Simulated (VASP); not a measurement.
# Rh (Fm-3m) in VASP: further runs, part 2 of 2

VASP 6.6.1. Earlier steps stand in the parts before.

### Step 3. Relaxation of cell and atoms, PBE

This run uses another cell than the first one, of 13.78 Å³/atom.

File INCAR:

```
PREC     = Accurate       # precision mode
ENCUT    = 500            # plane-wave cutoff, eV
EDIFF    = 1E-7           # SCF threshold, eV
ISMEAR   = -1             # smearing method
SIGMA    = 1.0            # smearing width, eV
LREAL    = F              # projectors in reciprocal space
LASPH    = T              # aspherical terms in the spheres
NELM     = 120            # most SCF steps
ALGO     = Normal         # electronic algorithm
ISIF     = 3              # what is computed and relaxed
LWAVE    = F              # write WAVECAR
LCHARG   = F              # write CHGCAR
GGA      = PE             # functional
IBRION   = 2              # ionic algorithm
NSW      = 80             # ionic steps
EDIFFG   = -0.005         # ionic threshold
GGA_COMPAT= F            
NELMIN   = 4
```

File KPOINTS:

```
Automatic mesh
0
Gamma
  17 17 17
```

File POSCAR:

```
Rh
1.0
    0.0000000000      1.9029861000      1.9029861000
    1.9029861000      0.0000000000      1.9029861000
    1.9029861000      1.9029861000      0.0000000000
Rh
1
Direct
    0.0000000000      0.0000000000      0.0000000000
```

Potentials or basis: VASP PAW PBE potentials, release 64 (Rh_pv).

Started as:

```sh
cat potpaw_PBE.64/Rh_pv/POTCAR > POTCAR
mpirun -np 1 vasp_std > vasp.out
```

OUTCAR:

```text
PREC = Accurate
   ENCUT = 500
   EDIFF = 1E-7
   ISMEAR = -1
   LREAL = F
   LASPH = T
   NELM = 120
   ISIF = 3
   GGA = PE
   IBRION = 2
   NSW = 80
   EDIFFG = -0.005
   NELMIN = 4

 ion  position               nearest neighbor table
   1  0.000  0.000  0.000-

  LATTYP: Found a face centered cubic cell.
 ALAT       =     3.8059722000

  Lattice vectors:

 A1 = (   0.0000000000,   1.9029861000,   1.9029861000)
 A2 = (   1.9029861000,   0.0000000000,   1.9029861000)
 A3 = (   1.9029861000,   1.9029861000,   0.0000000000)

Analysis of symmetry for initial positions (statically):
[... 616 lines left out ...]

  energy  without entropy=       -5.5238132664  energy(sigma->0) =       -7.42502401

[... ionic steps 4 to 16 ...]

--------------------------------------- Ionic step       17  -------------------------------------------

 number of electron      15.0000010 magnetization

------------------------ aborting loop because EDIFF is reached ----------------------------------------
[... 65 lines left out ...]
--------------------------------------- Ionic step       19  -------------------------------------------

 number of electron      15.0000010 magnetization

 Free energy of the ion-electron system (eV)
  ---------------------------------------------------
  ext. energy  EPLUGINS =         0.00000000
  ---------------------------------------------------
  free energy    TOTEN  =        -9.32662607 eV

  energy without entropy =       -5.54872173  energy(sigma->0) =       -7.43767390

 E-fermi :   9.8421     XC(G=0): -13.0659

 val. band max:        9.8415897463   @ k =  -0.3529   0.3529   0.1765
 cond. band min:       9.8437818496   @ k =  -0.4706   0.1176   0.0588
 fundamental gap:      0.0021921033
 Fermi energy:         9.8420727761

 k-point     1 :       0.0000    0.0000    0.0000
  band No.  band energies     occupation
      1     -36.5890      2.00000
      2     -36.5890      2.00000
      3     -36.5890      2.00000
      4       2.4641      1.99875
      5       7.0323      1.88640
      6       7.0323      1.88640
      7       7.0323      1.88640
      8       8.6638      1.52928
      9       8.6638      1.52928
     10      25.3396      0.00000
     11      29.9447      0.00000
[... 350 lines left out ...]
  FREE ENERGIE OF THE ION-ELECTRON SYSTEM (eV)
  ---------------------------------------------------
  free  energy   TOTEN  =        -9.3266260721 eV

  energy  without entropy=       -5.5487217332  energy(sigma->0) =       -7.43767390

 reached required accuracy - stopping structural energy minimisation
```

OSZICAR:

```text
N       E                     dE             d eps       ncg     rms          rms(c)
DAV:   1     0.112749120365E+03    0.11275E+03   -0.91550E+03  3633   0.142E+03
DAV:   2    -0.801873466610E+01   -0.12077E+03   -0.11530E+03  3732   0.384E+02
[... 134 lines left out ...]
  18 F= -.93266237E+01 E0= -.74382283E+01  d E =-.413212E-05
       N       E                     dE             d eps       ncg     rms          rms(c)
DAV:   1    -0.932666968001E+01   -0.45991E-04   -0.60752E-04  3729   0.396E-01    0.440E-02
DAV:   2    -0.932662737353E+01    0.42306E-04   -0.12220E-04  3720   0.160E-01    0.881E-03
DAV:   3    -0.932662672927E+01    0.64426E-06   -0.54094E-07  3786   0.855E-03    0.548E-03
DAV:   4    -0.932662601228E+01    0.71699E-06   -0.29843E-07  3826   0.667E-03    0.448E-04
DAV:   5    -0.932662607213E+01   -0.59855E-07   -0.67294E-09  1890   0.129E-03
  19 F= -.93266261E+01 E0= -.74376739E+01  d E =-.648343E-05
```

CONTCAR:

```text
Rh
   1.00000000000000
     0.0000000000000000    1.9994135469565029    1.9994135469565029
     1.9994135469565029   -0.0000000000000000    1.9994135469565029
     1.9994135469565029    1.9994135469565029    0.0000000000000000
  Rh
     1
Direct
     0.0000000000000000    0.0000000000000000    0.0000000000000000

  0.00000000E+00  0.00000000E+00  0.00000000E+00
```

It took 74 s on 1 thread of Intel Xeon 6975P-C (Granite Rapids), shared host; peak memory 0.15 GiB.

What came out:

```
Free energy                           : -9.3266 eV
Relaxed volume                        : 15.99 Å³/atom
Relaxed cell                          : a = 2.828 Å, b = 2.828 Å, c = 2.828 Å, α = 60.00°, β = 60.00°, γ = 60.00°
Space group after relaxing (to 0.1 Å) : Fm-3m (No. 225)
Energy gained by relaxing             : 181.4 meV/atom
Ionic steps                           : 19
Pressure after relaxing               : 0.0 GPa
Band gap on the k mesh                : zero (an odd number of electrons rules out a gap without spin polarisation)
```

The path:
```
step  energy change (eV)  largest force (eV/Å)  pressure (GPa)  volume (Å³)
   1              0.0000                0.0000           30.90        13.78
   2              0.0653                0.0000          -16.44        19.79
   3             -0.1810                0.0000           -1.02        16.11
   4             -0.1814                0.0000           -0.25        16.02
   5             -0.1814                0.0000            0.15        15.97
   6             -0.1814                0.0000            0.15        15.97
   7             -0.1814                0.0000            0.15        15.97
   8             -0.1814                0.0000            0.15        15.97
   9             -0.1814                0.0000            0.15        15.97
  10             -0.1814                0.0000            0.15        15.97
  11             -0.1814                0.0000            0.15        15.97
  12             -0.1814                0.0000            0.15        15.97
  13             -0.1814                0.0000            0.15        15.97
  14             -0.1814                0.0000            0.14        15.97
  15             -0.1814                0.0000            0.14        15.98
  16             -0.1814                0.0000            0.13        15.98
  17             -0.1814                0.0000            0.12        15.98
  18             -0.1814                0.0000            0.10        15.98
  19             -0.1814                0.0000            0.05        15.99
```

Final structure:
```
Rh
1.0
     0.00000    1.99941    1.99941
     1.99941    0.00000    1.99941
     1.99941    1.99941    0.00000
Rh
1
Direct
  0.00000 0.00000 0.00000
```

Caveat: the volume moved by over 15 % at a fixed basis, so the end points are rough; so wide a smearing shifts energies and pressures.

### Step 4. Single point, PBE

This run uses another cell than the first one: it holds 16 atoms, not 1.

File INCAR:

```
SYSTEM = Rh
PREC = Accurate ; ENCUT = 500
EDIFF = 1E-6 ; ISMEAR = -1
SIGMA = 1.0 ; LREAL = .FALSE.
LASPH = .TRUE. ; NELM = 120
ALGO = Normal ; ISIF = 2
LWAVE = .FALSE. ; LCHARG = .FALSE.
GGA = PE ; NBANDS = 134
GGA_COMPAT = .FALSE.
```

File KPOINTS:

```
Automatic mesh
0
G
  3 3 3
  0 0 0
```

File POSCAR:

```
Rh
1.0
   -3.9999503060      3.9999503060      3.9999503060
    3.9999503060     -3.9999503060      3.9999503060
    3.9999503060      3.9999503060     -3.9999503060
Rh
16
Direct
    0.0000000000      0.0000000000      0.0000000000
    0.0000000000      0.2500000000      0.7500000000
    0.0000000000      0.5000000000      0.5000000000
    0.0000000000      0.7500000000      0.2500000000
    0.2500000000      0.0000000000      0.7500000000
    0.2500000000      0.2500000000      0.5000000000
    0.2500000000      0.5000000000      0.2500000000
    0.2500000000      0.7500000000      0.0000000000
    0.5000000000      0.0000000000      0.5000000000
    0.5000000000      0.2500000000      0.2500000000
    0.5000000000      0.5000000000      0.0000000000
    0.5000000000      0.7500000000      0.7500000000
    0.7500000000      0.0000000000      0.2500000000
    0.7500000000      0.2500000000      0.0000000000
    0.7500000000      0.5000000000      0.7500000000
    0.7500000000      0.7500000000      0.5000000000
```

Started as:

```sh
cat potpaw_PBE.64/Rh_pv/POTCAR > POTCAR
mpirun -np 1 vasp_std > vasp.out
```

Wall time 2 min (1 thread of Intel Xeon 6975P-C (Granite Rapids), shared host); peak memory 0.42 GiB.

Results (log left out):

| Item | Value |
| --- | --- |
| Free energy | -148.0533 eV |
| Pressure | -2.2 GPa |
| Band gap on the k mesh | zero (filled and empty bands touch) |

Levels at points of the mesh, in eV from the Fermi level:
| k point | band 122 | band 123 | band 124 | band 125 | band 126 | band 127 | band 128 | band 129 |
| --- | --- | --- | --- | --- | --- | --- | --- | --- |
| (0.00, 0.00, 0.00) | -0.03 | -0.03 | 0.34 | 0.34 | 0.34 | 0.34 | 0.34 | 0.34 |

Caveat: the k points lie up to 0.37 Å⁻¹ apart; so wide a smearing shifts energies and pressures.

### Step 5. The runs side by side

| task | cell | k mesh | gap on the mesh (eV) | pressure (GPa) |
| --- | --- | --- | --- | --- |
| single point | a = 2.828 Å, angles 60.0°, 1 atom, atomic positions A | 17 × 17 × 17 | none | 0.1 |
| relaxation of cell and atoms | relaxed from a = 2.691 Å, angles 60.0°, 1 atom, atomic positions A | 17 × 17 × 17 | none | 0.0 |
| single point | a = 6.928 Å, angles 109.5°, 16 atoms, atomic positions B | 3 × 3 × 3 | none | -2.2 |

Alike in all rows: level PBE; potentials or basis VASP PAW PBE potentials, release 64 (Rh_pv); no spin polarisation; cutoff (eV) 500; smearing fermi-dirac 1 eV.

Caveats: some runs use coarse meshes; so wide a smearing shifts energies and pressures; the volume moved by over 15 % at a fixed basis, so the end points are rough (at least some runs).

Absolute energies hang on the potentials; compare differences alone.

Checking the settings:

The output of one of the VASP runs behind these results (Rh, PBE, 3×3×3 mesh) holds a warning:

```
Your highest band is occupied at some k-points! Unless you are
performing a calculation for an insulator or semiconductor, without
unoccupied bands, you have included TOO FEW BANDS!! Please increase
the parameter NBANDS in file INCAR to ensure that the highest band
is unoccupied at all k-points. It is always recommended to include
a few unoccupied bands to accelerate the convergence of
molecular-dynamics runs (even for insulators or semiconductors),
since the presence of unoccupied bands improves wavefunction
prediction and helps to suppress 'band-crossings'.
```

With 134 bands the highest one wasn't always empty. A run without an empty band can't tell whether further states should be occupied, and if they should, its results are off.

So the calculation was run again with this line in the INCAR, all else as before:

```
NBANDS = 188
```

The warning no longer appears.

|  | first run | second run |
| --- | --- | --- |
| energy per atom, σ → 0 (eV) | -7.5107 | -7.4382 |
| pressure (GPa) | -2.18 | 0.06 |

With the change the energy per atom rises by 0.0725 eV and the pressure rises by 2.24 GPa. As far as this setting goes, the second run's values are the better ones. The other settings and the input cell are as before, and weren't tested.

Both runs used VASP 6.6.1, the later one in a build with local bug fixes that don't change this comparison. The second took 145 s on one core of an Intel Xeon 6975P-C, on a shared host.
